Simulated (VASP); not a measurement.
A run of VASP 6.6.1 is set up as follows.

INCAR

```
SYSTEM = Er3O
PREC = Accurate ; ENCUT = 600
EDIFF = 1E-7 ; ISMEAR = 0
SIGMA = 0.1 ; LREAL = .False.
LASPH = .True. ; NELM = 200
ALGO = Normal ; ISIF = 3
LWAVE = .False. ; LCHARG = .False.
GGA = PE ; IBRION = 2
NSW = 100 ; EDIFFG = -0.01
GGA_COMPAT = .False. ; NELMIN = 4
LMAXMIX = 6
```

KPOINTS

```
regular mesh
0
Gamma
  10 10 10
  0 0 0
```

Contents of POSCAR:

```
Er3O
1.0
    4.5517753046      0.0000000000      0.0000000000
    0.0000000000      4.5517753046      0.0000000000
    0.0000000000      0.0000000000      4.5517753046
Er O
3 1
Direct
    0.0000000000      0.5000000000      0.5000000000
    0.5000000000      0.0000000000      0.5000000000
    0.5000000000      0.5000000000      0.0000000000
    0.0000000000      0.0000000000      0.0000000000
```

Potentials or basis: VASP PAW PBE potentials, release 64 (Er_3, O), 4f in core.

Command:

```bash
$ cat potpaw_PBE.64/Er_3/POTCAR potpaw_PBE.64/O/POTCAR > POTCAR
$ mpirun -np 1 vasp_std > vasp.out
```

(1) Predict the space group after relaxing (to 0.1 Å).

(2) Estimate the relaxed volume.

Results:

(1) Pm-3m (No. 221).

(2) 23.53 Å³/atom.

Caveat: the highest band isn't always empty, so the run may have too few bands; the run has no spin polarisation.

Timing: the PBE cell relaxation behind this (4 atoms in its input) took 2.8 min of wall time on one MPI rank of Intel Xeon Platinum 8488C (Sapphire Rapids). The host was shared with other jobs.

Follow-up:

There is a warning in the output of the VASP run above:

```
Your highest band is occupied at some k-points! Unless you are
performing a calculation for an insulator or semiconductor, without
unoccupied bands, you have included TOO FEW BANDS!! Please increase
the parameter NBANDS in file INCAR to ensure that the highest band
is unoccupied at all k-points. It is always recommended to include
a few unoccupied bands to accelerate the convergence of
molecular-dynamics runs (even for insulators or semiconductors),
since the presence of unoccupied bands improves wavefunction
prediction and helps to suppress 'band-crossings'.
```

With 20 bands the highest one wasn't always empty. A run without an empty band can't tell whether further states should be occupied, and if they should, its results are off.

So the calculation was run again with this line in the INCAR, and nothing else changed:

```
NBANDS = 28
```

The warning no longer appears.

|  | first run | second run |
| --- | --- | --- |
| relaxed volume per atom (Å³) | 23.53 | 23.53 |

Here the values hardly move, which could only be known by checking.

Both runs used VASP 6.6.1, the later one in a build with local bug fixes that don't change this comparison. The second took 152 s on one core of an Intel Xeon 6975P-C, on a shared host.
